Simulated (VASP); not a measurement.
**MgO: single point with LDA**

Crystal: MgO.

```
CELL_PARAMETERS angstrom
0.08007 2.13515 2.13515
2.13515 0.08007 2.13515
2.21522 2.21522 0.00000
ATOMIC_POSITIONS crystal
Mg 0.00000 0.00000 0.00000
O 0.50000 0.50000 0.50000
```

This cell differs from its parent crystal: strain +0.0750 x Voigt [0, 0, 0, 0, 0, 1].

* Program: VASP 6.6.1
* Task: single point
* Functional: LDA
* Potentials or basis: VASP PAW LDA potentials, release 64 (Mg_sv, O)
* Cutoff: 600 eV
* k mesh: 10 × 10 × 10
* Occupations: gaussian, width 0.05 eV
* Spin: no spin polarisation

```yaml
Pressure: -11.2 GPa
Band_gap_on_the_k_mesh: 3.94 eV, direct
```

Stress tensor (GPa, compression positive):
```
-10.84 -10.54   0.00
-10.54 -10.84   0.00
  0.00   0.00 -11.95
```

Levels at points of the mesh, in eV from the valence-band top:
| k point | band 4 | band 5 | band 6 | band 7 | band 8 | band 9 | band 10 | band 11 | band 12 | band 13 |
| --- | --- | --- | --- | --- | --- | --- | --- | --- | --- | --- |
| (0.00, 0.00, 0.00) | -39.26 | -17.08 | -0.55 | -0.31 | 0.00 | 3.94 | 13.99 | 15.08 | 16.11 | 18.79 |
| (0.50, 0.00, 0.00) | -39.27 | -15.71 | -4.67 | -1.19 | -0.93 | 6.93 | 12.04 | 14.49 | 15.18 | 19.41 |
| (0.50, 0.50, 0.00) | -39.29 | -15.59 | -4.26 | -2.03 | -1.14 | 7.89 | 9.75 | 12.17 | 17.05 | 18.53 |
| (0.00, 0.00, 0.50) | -39.27 | -15.89 | -4.95 | -0.91 | -0.58 | 7.40 | 11.24 | 15.52 | 16.24 | 20.03 |
| (0.50, 0.00, 0.50) | -39.29 | -15.57 | -4.25 | -1.60 | -1.59 | 8.55 | 9.03 | 12.07 | 17.74 | 17.82 |

Run time: 25 s on 1 thread of Intel(R) Xeon(R) Platinum 8488C (Sapphire Rapids), on a shared host, peak memory 0.17 GiB.

Caveat: the cell differs from its parent crystal (strain +0.0750 x Voigt [0, 0, 0, 0, 0, 1]); the cutoff is under 1.25 times the usual one of these potentials, so pressure, stress and relaxed cells hold a basis-set (Pulay) error.

A closer look at the VASP input:

There is a fault in the input of the VASP run above. ENCUT = 600 eV leaves little margin over the default cutoff (ENMAX) of the Mg_sv potential. An incomplete basis shows most in the stress, where it acts as a false pressure (Pulay stress), and so also in a relaxed cell. The usual choice for stresses is about 1.3 times the largest ENMAX.

So the calculation was run again with this line in the INCAR, all else as before:

```
ENCUT = 650
```

|  | first run | second run |
| --- | --- | --- |
| pressure (GPa) | -11.21 | -11.56 |
| gap on the k mesh (eV) | 3.94 | 3.94 |

With the change the pressure falls by 0.35 GPa. As far as this setting goes, the second run's values are the better ones. The other settings and the input cell are as before, and weren't tested.

Both runs used VASP 6.6.1, the later one in a build with local bug fixes that don't change this comparison. The second took 43 s on one core of an Intel Xeon Platinum 8375C, on a shared host.

The run was launched with:

```sh
cat potpaw_LDA.64/Mg_sv/POTCAR potpaw_LDA.64/O/POTCAR > POTCAR
mpirun -np 1 vasp_std > vasp.out
```
